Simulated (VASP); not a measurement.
# PbS (R3m) in VASP: G0W0 quasiparticle levels with PBEsol

Aim: the G0W0 quasiparticle levels of PbS with PBEsol.

All numbers are computed with VASP 6.6.1; they aren't measurements. Logs are shortened: lines on timing, memory, paths and dates and some standing lists are left out, and cuts for length are marked.

## (1) The cell of the first run

Symmetry: R3m, No. 160, trigonal system. Conventional cell: a = 4.225 Å, b = 4.225 Å, c = 10.356 Å, α = 90.00°, β = 90.00°, γ = 120.00°. Within 3.9 Å of Pb (site symmetry 3m) lie 6 S at 2.96 to 3.02 Å. Within 3.9 Å of S (site symmetry 3m) lie 6 Pb at 2.96 to 3.02 Å.

## (2) G0W0 quasiparticle levels, PBEsol

The input, POSCAR:

```
PbS
1.0
    4.2269190000      0.0000000000      0.0000000000
    2.1150546290      3.6596978221      0.0000000000
    2.1150546290      1.2205129305      3.4501791744
Pb S
1 1
Direct
    0.9805660000      0.9805660000      0.9805660000
    0.4750360000      0.4750360000      0.4750360000
```

The input, INCAR.step1:

```
SYSTEM = PbS
  ALGO = Normal
  EDIFF = 1E-8
  ENCUT = 500
  GGA = PS
  ISMEAR = 0
  LASPH = .TRUE.
  LCHARG = .FALSE.
  LREAL = .FALSE.
  LWAVE = .TRUE.
  NELM = 100
  PREC = Accurate
  SIGMA = 0.01
```

The input, INCAR.step2:

```
SYSTEM = PbS
  ALGO = Exact
  EDIFF = 1E-8
  ENCUT = 500
  GGA = PS
  ISMEAR = 0
  ISTART = 1
  LASPH = .TRUE.
  LCHARG = .FALSE.
  LOPTICS = .TRUE.
  LREAL = .FALSE.
  LWAVE = .TRUE.
  NBANDS = 51
  NELM = 1
  PREC = Accurate
  SIGMA = 0.01
```

The input, INCAR.step3:

```
SYSTEM = PbS
  ALGO = EVGW0
  EDIFF = 1E-8
  ENCUT = 500
  ENCUTGW = 80.0
  GGA = PS
  ISMEAR = 0
  ISTART = 1
  LASPH = .TRUE.
  LCHARG = .FALSE.
  LREAL = .FALSE.
  LWAVE = .FALSE.
  NBANDS = 51
  NBANDSGW = 19
  NELMGW = 1
  NOMEGA = 48
  PREC = Accurate
  PRECFOCK = Fast
  SIGMA = 0.01
```

The input, KPOINTS:

```
k-points
0
G
  4 4 4
  0 0 0
```

Potentials or basis: VASP PAW PBE potentials, release 64 (Pb_d_GW, S_GW).

Run with:

```console
> cat potpaw_PBE.64/Pb_d_GW/POTCAR potpaw_PBE.64/S_GW/POTCAR > POTCAR
> cp INCAR.step1 INCAR
> mpirun -np 1 vasp_std > vasp.out
> cp INCAR.step2 INCAR
> mpirun -np 1 vasp_std > vasp.out
> cp INCAR.step3 INCAR
> mpirun -np 1 vasp_std > vasp.out
```

OUTCAR:

```text
SYSTEM = PbS
   EDIFF = 1E-8
   ENCUT = 500
   ENCUTGW = 80.0
   GGA = PS
   ISMEAR = 0
   ISTART = 1
   LASPH = .TRUE.
   LREAL = .FALSE.
   NELMGW = 1
   PREC = Accurate
   PRECFOCK = Fast

 ion  position               nearest neighbor table
   1  0.981  0.981  0.981-
   2  0.475  0.475  0.475-

  LATTYP: Found a trigonal (rhomboedric) cell.
 ALAT       =     4.2269190000
 COS(alpha) =     0.5003773739

  Lattice vectors:

 A1 = (   4.2269190000,   0.0000000000,   0.0000000000)
 A2 = (   2.1150546290,   3.6596978221,   0.0000000000)
 A3 = (   2.1150546290,   1.2205129305,   3.4501791744)

Analysis of symmetry for initial positions (statically):
=====================================================================
 Subroutine PRICEL returns:
 Original cell was already a primitive cell.

 Routine SETGRP: Setting up the symmetry group for a
 trigonal (rhombohedral) supercell.

 Subroutine GETGRP returns: Found  6 space group operations
 (whereof  6 operations were pure point group operations)
 out of a pool of 12 trial point group operations.

The static configuration has the point symmetry C_3v.

Analysis of symmetry for dynamics (positions and initial velocities):
=====================================================================
 Subroutine PRICEL returns:
 Original cell was already a primitive cell.

 Routine SETGRP: Setting up the symmetry group for a
 trigonal (rhombohedral) supercell.

 Subroutine GETGRP returns: Found  6 space group operations
 (whereof  6 operations were pure point group operations)
 out of a pool of 12 trial point group operations.

The dynamic configuration has the point symmetry C_3v.

 Subroutine INISYM returns: Found  6 space group operations
 (whereof  6 operations are pure point group operations),
 and found     1 'primitive' translations

----------------------------------------------------------------------------------------

                                     Primitive cell

  volume of cell :      53.3717

  direct lattice vectors                    reciprocal lattice vectors
     4.226919000  0.000000000  0.000000000     0.236578936 -0.136726418 -0.096661940
     2.115054629  3.659697822  0.000000000     0.000000000  0.273246604 -0.096661940
     2.115054629  1.220512930  3.450179174     0.000000000  0.000000000  0.289840020

  length of vectors
     4.226919000  4.226919000  4.226919000     0.289840020  0.289840020  0.289840020

  position of ions in fractional coordinates (direct lattice)
     0.980566000  0.980566000  0.980566000
     0.475036000  0.475036000  0.475036000

  ion indices of the primitive-cell ions
   primitive index   ion index
                 1           1
                 2           2

----------------------------------------------------------------------------------------

 KPOINTS: k-points

Automatic generation of k-mesh.
 Grid dimensions read from file:
 generate k-points for:    4    4    4

 Generating k-lattice:

  Cartesian coordinates                     Fractional coordinates (reciprocal lattice)
     0.059144734 -0.034181604 -0.024165485     0.250000000  0.000000000  0.000000000
     0.000000000  0.068311651 -0.024165485     0.000000000  0.250000000  0.000000000
     0.000000000  0.000000000  0.072460005     0.000000000  0.000000000  0.250000000

  Length of vectors
     0.072460005  0.072460005  0.072460005

  Shift w.r.t. Gamma in fractional coordinates (k-lattice)
     0.000000000  0.000000000  0.000000000

 Subroutine IBZKPT returns following result:
 ===========================================

 Found     13 irreducible k-points:

 Following reciprocal coordinates:
            Coordinates               Weight
  0.000000  0.000000  0.000000      1.000000
  0.250000 -0.000000  0.000000      6.000000
  0.500000 -0.000000  0.000000      3.000000
  0.250000  0.250000 -0.000000      6.000000
  0.500000  0.250000  0.000000     12.000000
 -0.250000  0.250000 -0.000000      6.000000
  0.500000  0.500000 -0.000000      3.000000
  0.250000  0.250000  0.250000      2.000000
  0.500000  0.250000  0.250000      6.000000
 -0.250000  0.250000  0.250000      6.000000
  0.500000  0.500000  0.250000      6.000000
 -0.250000  0.500000  0.250000      6.000000
  0.500000  0.500000  0.500000      1.000000
   k-points           NKPTS =     13   k-points in BZ     NKDIM =     64   number of bands    NBANDS=     51
   number of dos      NEDOS =    301   number of ions     NIONS =      2
   total plane-waves  NPLWV =  32768
   dimension x,y,z NGX =    32 NGY =   32 NGZ =   32
   dimension x,y,z NGXF=    64 NGYF=   64 NGZF=   64
   ions per type =               1   1
   NGX,Y,Z   is equivalent  to a cutoff of  12.59, 12.59, 12.59 a.u.
   NGXF,Y,Z  is equivalent  to a cutoff of  25.17, 25.17, 25.17 a.u.
 SYSTEM =  PbS
   PREC   = accura    normal or accurate (medium, high low for compatibility)
   ISTART =      1    job   : 0-new  1-cont  2-samecut
   ICHARG =      0    charge: 1-file 2-atom 10-const
   ISPIN  =      1    spin polarized calculation?
   LNONCOLLINEAR =      F non collinear calculations
   LSORBIT =      F    spin-orbit coupling
   LASPH  =      T    aspherical Exc in radial PAW
   ENCUT  =  500.0 eV  36.75 Ry    6.06 a.u.   7.71  7.71  7.71*2*pi/ulx,y,z
   NELM   =     60;   NELMIN=  2; NELMDL=  0     # of ELM steps
   EDIFF  = 0.1E-07   stopping-criterion for ELM
   LREAL  =      F    real-space projection
   EDIFFG = 0.1E-06   stopping-criterion for IOM
   NSW    =      0    number of steps for IOM
   IBRION =     -1    ionic relax: 0-MD 1-quasi-New 2-CG
   NFREE  =      0    steps in history (QN), initial steepest desc. (CG)
   ISIF   =      0    stress and relaxation
   ISYM   =      3    0-nonsym 1-usesym 2-fastsym
   POTIM  = 0.5000    time-step for ionic-motion
   TEBEG  =    0.0;   TEEND  =   0.0 temperature during run
   PSTRESS=    0.0 pullay stress
   NELECT =      22.0000    total number of electrons
   NUPDOWN=      -1.0000    fix difference up-down
   EMIN   =  10.00;   EMAX   =-10.00  energy-range for DOS
   EFERMI =   0.00;   METHOD = LEGACY
   ISMEAR =     0;   SIGMA  =   0.01  broadening in eV -4-tet -1-fermi 0-gaus
   EFERMI_NEDOS =   21; number of points for ismear=-14 and -15
   IALGO  =     38    algorithm
   IMIX   =      4    mixing-type and parameters
     AMIX     =   0.40;   BMIX     =  1.00
     AMIX_MAG =   1.60;   BMIX_MAG =  1.00
  volume/ion in A,a.u.               =      26.69       180.08
  Fermi-wavevector in a.u.,A,eV,Ry     =   1.218369  2.302383 20.196797  1.484423
  Thomas-Fermi vector in A             =   2.353658
   LORBIT       =      0    0 simple, 1 ext, 2 COOP (PROOUT), +10 PAW based schemes
   GGA     = PS    functional components
   LHFCALC =     T    Hartree Fock is set to
   PRECFOCK=fast      Normal, Fast or Accurate (Low or Medium for compatibility)
   ENCUT4O =  -1.0   cutoff for four orbital integrals eV
   NKREDX  =     1    reduce k-point grid by
   NKREDY  =     1    reduce k-point grid by
   NKREDZ  =     1    reduce k-point grid by
   AEXX    =    1.0000 exact exchange contribution
   HFSCREEN=    0.0000 screening length (either q_TF or 0.3 A-1)
   HFSCREENC=   0.0000 screening length for correlation (either q_TF or 0.3 A-1)
   ENCUTFOCK=  -1.0 apply spherical cutoff to Coloumb kernel
   IVDW    =     0    specifies the selected vdW correction
   LEPSILON=     F    determine dielectric tensor
   LRPA    =     F    only Hartree local field effects (RPA)
   LRPAFORCE           =     F    calculate RPA forces
   ENCUTGW             =  80.0    cutoff for response function in eV
   ENCUTGWSOFT         =  64.0    soft cutoff for Coulomb kernel in GW response function in eV
   ENCUTLF             =  -1.0    cutoff for local field effects
   NELMGW              =     1    number of iterations in solving QP/BSE equation
   NELMHF              =     1    number of iterations in the inner HF iteration
   NKREDLFX            =     1    NKREDLFY  =   1   NKREDLFZ  =   1
 non-spin polarized calculation
 Gauss-broadening in eV      SIGMA  =   0.01
  energy-cutoff  :      500.00
  volume of cell :       53.37
 maximum number of plane-waves:      1363
 NGX is ok and might be reduce to    32
  NGX = 18; NGY = 18; NGZ = 18
   NGX = 15   NGY = 15   NGZ = 15
 maximum number of plane-waves:        92
 NGX is ok and might be reduce to    14

 QP shifts <psi_nk| G(iteration)W_0 |psi_nk>: iteration 1
 for sc-GW calculations column KS-energies equals QP-energies in previous step
 and V_xc(KS)=  KS-energies - (<T + V_ion + V_H > + <T+V_H+V_ion>^1  + <V_x>^1)

 k-point   1 :       0.0000    0.0000    0.0000
  band No.  KS-energies  QP-energies   sigma(KS)   V_xc(KS)     V^pw_x(r,r')   Z            occupation Imag(sigma)

      1    -136.0080    -163.3575     -29.4798       5.3782     -36.1607       0.7846       2.0000       1.1955
      2     -13.2769     -21.7085     -20.3611      -9.8899     -25.2080       0.8052       2.0000       1.1034
      3     -13.2769     -21.7085     -20.3611      -9.8899     -25.2080       0.8052       2.0000       1.1034
      4     -13.2769     -21.7085     -20.3611      -9.8899     -25.2080       0.8052       2.0000       1.1034
      5     -13.2639     -21.6876     -20.3933      -9.9298     -25.3127       0.8050       2.0000       1.1294
      6     -13.2639     -21.6876     -20.3933      -9.9298     -25.3127       0.8050       2.0000       1.1294
[... 11 lines left out ...]
     18      11.8974      12.7001      -5.8677      -6.8130      -1.7443       0.8491       0.0000      -0.9083
     19      12.3610      13.1685      -7.9311      -8.8784      -3.9682       0.8524       0.0000      -0.9149

 k-point   2 :       0.2500   -0.0000    0.0000
  band No.  KS-energies  QP-energies   sigma(KS)   V_xc(KS)     V^pw_x(r,r')   Z            occupation Imag(sigma)

      1    -136.0080    -163.3664     -29.4798       5.3783     -36.1607       0.7849       2.0000       1.1955
      2     -13.2815     -21.7045     -20.3691      -9.9175     -25.2708       0.8059       2.0000       1.1316
      3     -13.2815     -21.7045     -20.3691      -9.9175     -25.2708       0.8059       2.0000       1.1316
      4     -13.2748     -21.7087     -20.3597      -9.8895     -25.2078       0.8055       2.0000       1.1058
      5     -13.2522     -21.6983     -20.3994      -9.9085     -25.2703       0.8051       2.0000       1.1102
      6     -13.2522     -21.6983     -20.3994      -9.9085     -25.2703       0.8051       2.0000       1.1102
[... 11 lines left out ...]
     18      15.0108      16.0929      -7.3096      -8.5746      -3.0567       0.8554       0.0000      -1.1597
     19      15.3551      16.7471      -8.9204     -10.5543      -4.6386       0.8520       0.0000      -1.2471
[... 211 lines left out ...]
      1    -136.0078    -163.4064     -29.4797       5.3793     -36.1606       0.7860       2.0000       1.1955
      2     -13.3661     -21.5544     -20.1636      -9.9999     -25.2008       0.8056       2.0000       1.2318
      3     -13.2616     -21.7011     -20.3845      -9.9064     -25.2589       0.8054       2.0000       1.1164
      4     -13.2616     -21.7011     -20.3845      -9.9064     -25.2589       0.8054       2.0000       1.1164
      5     -13.2616     -21.7011     -20.3845      -9.9064     -25.2589       0.8054       2.0000       1.1164
      6     -13.2191     -21.6951     -20.4364      -9.9031     -25.2821       0.8047       2.0000       1.0955
[... 11 lines left out ...]
     18      15.4589      17.1854      -8.5842     -10.6368      -4.1441       0.8411       0.0000      -1.2093
     19      15.9955      17.5993      -9.2269     -11.1181      -4.9273       0.8480       0.0000      -1.2025

 k-point  13 :       0.5000    0.5000    0.5000
  band No.  KS-energies  QP-energies   sigma(KS)   V_xc(KS)     V^pw_x(r,r')   Z            occupation Imag(sigma)

      1    -136.0079    -163.3988     -29.4797       5.3789     -36.1606       0.7858       2.0000       1.1955
      2     -13.2952     -21.7109     -20.3572      -9.9219     -25.2722       0.8065       2.0000       1.1458
      3     -13.2952     -21.7109     -20.3572      -9.9219     -25.2722       0.8065       2.0000       1.1458
      4     -13.2737     -21.7040     -20.3534      -9.8887     -25.2030       0.8056       2.0000       1.1094
      5     -13.2309     -21.6934     -20.4250      -9.9102     -25.2891       0.8048       2.0000       1.1049
      6     -13.2309     -21.6934     -20.4250      -9.9102     -25.2891       0.8048       2.0000       1.1049
[... 11 lines left out ...]
     18      13.7633      15.0735      -8.1234      -9.6724      -4.0319       0.8458       0.0000      -1.0373
     19      15.7224      16.6125      -7.5870      -8.6349      -3.1461       0.8495       0.0000      -1.2019
```

Wall time 6.3 min (1 thread of AMD EPYC 9R14 (Zen 4), shared host); peak memory 0.67 GiB.

Results:

- Quasiparticle gap: 1.26 eV
- Least direct quasiparticle gap: 1.26 eV
- Band gap of the starting levels on the mesh: 0.35 eV
- Least direct gap of the starting levels on the mesh: 0.35 eV

Caveat: the k points lie up to 0.46 Å⁻¹ apart; screening cutoff and mesh are small and nothing is extrapolated, so the quasiparticle values aren't converged; spin-orbit coupling is left out, which moves the levels of the heavy elements.

Follow-up:

The output of the VASP run above holds a warning:

```
Automatic setting of frequency mesh for GW failed. Frequency mesh
properly not suitable for determining QP energies. Consider
increasing number of kpoints.
```

The frequency grid, with NOMEGA = 48 and OMEGAMAX left to VASP, is too coarse for a Kohn–Sham gap of 0.35 eV. The warning speaks of k-points, but it appears when OMEGAMAX/NOMEGA is more than about half the Kohn–Sham gap, and a denser frequency grid ends it on the same k mesh.

So the calculation was run again with these lines in the INCAR, all else as before:

```
NOMEGA = 192
OMEGAMAX = 30
```

The warning no longer appears. A third run, with NOMEGA = 288, tests whether that is enough.

|  | first run | second run | third run |
| --- | --- | --- | --- |
| quasiparticle gap (eV) | 1.26 | 0.59 | 0.57 |

The coarse grid made the gap 0.67 eV wider than the second run's. Refining further moves it by only 0.02 eV, so about 0.57 eV is the value to keep from these settings. The k mesh, the bands and the response cutoff are unchanged, so this says nothing about their convergence.

All runs used VASP 6.6.1, the later ones in a build with local bug fixes that don't change this comparison. The second took 266 s on one core of an Intel Xeon Platinum 8259CL, on a shared host.
